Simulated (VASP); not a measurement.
A run of VASP 6.6.1:

The input INCAR:

```
SYSTEM = ScInTeSe
PREC = Normal
ENCUT = 520
EDIFF = 1E-5
ISMEAR = 0
SIGMA = 0.15
LREAL = Auto
LASPH = .TRUE.
NELM = 80
ALGO = Fast
ISIF = 2
LWAVE = .FALSE.
LCHARG = .FALSE.
GGA = PE
```

File KPOINTS:

```
regular mesh
0
G
  6 6 2
  0 0 0
```

File POSCAR:

```
ScInTeSe
1.0
    4.0643600000      0.0000000000      0.0000000000
   -2.0321800000      3.5198390000      0.0000000000
    0.0000000000      0.0000000000     15.8537300000
Sc In Te Se
2 2 2 2
Direct
    0.0000000000      0.0000000000      0.2637020000
    0.0000000000      0.0000000000      0.7362980000
    0.3333330000      0.6666670000      0.5000000000
    0.6666670000      0.3333330000      0.0000000000
    0.3333330000      0.6666670000      0.1519350000
    0.3333330000      0.6666670000      0.8480650000
    0.6666670000      0.3333330000      0.3549970000
    0.6666670000      0.3333330000      0.6450030000
```

Potentials or basis: VASP PAW PBE potentials, release 64 (Sc_sv, In_d, Te, Se).

Launch:

```console
$ cat potpaw_PBE.64/Sc_sv/POTCAR potpaw_PBE.64/In_d/POTCAR potpaw_PBE.64/Te/POTCAR potpaw_PBE.64/Se/POTCAR > POTCAR
$ mpirun -np 1 vasp_std > vasp.out
```

Hardware: 1 thread of Intel(R) Xeon(R) Platinum 8488C (Sapphire Rapids) (shared host).

**Question.** How long does it take, and how much memory?

**Answer.** Wall time 95 s on 1 thread of Intel(R) Xeon(R) Platinum 8488C (Sapphire Rapids), on a shared host, peak memory 0.27 GiB. Counts: scf iterations 24, k points 14.

Follow-up:

The output of the VASP run above holds a warning:

```
You have a (more or less) 'small supercell' and for smaller cells
it is recommended to use the reciprocal-space projection scheme!
The real-space optimization is not efficient for small cells and it
is also less accurate ...
Therefore, set LREAL=.FALSE. in the INCAR file.
```

LREAL = Auto evaluates the projectors on a real-space grid. That approximation is meant to save time in large cells, and LREAL = .FALSE. avoids its error.

The run was repeated with this line in the INCAR, all else as before:

```
LREAL = .FALSE.
```

The warning no longer appears.

|  | first run | second run |
| --- | --- | --- |
| pressure (GPa) | 0.10 | 0.04 |

Here the changes are small in absolute terms, which could only be known by checking.

Both runs used VASP 6.6.1, the later one in a build with local bug fixes. The second took 108 s on one core of an Intel Xeon 6975P-C, on a shared host.
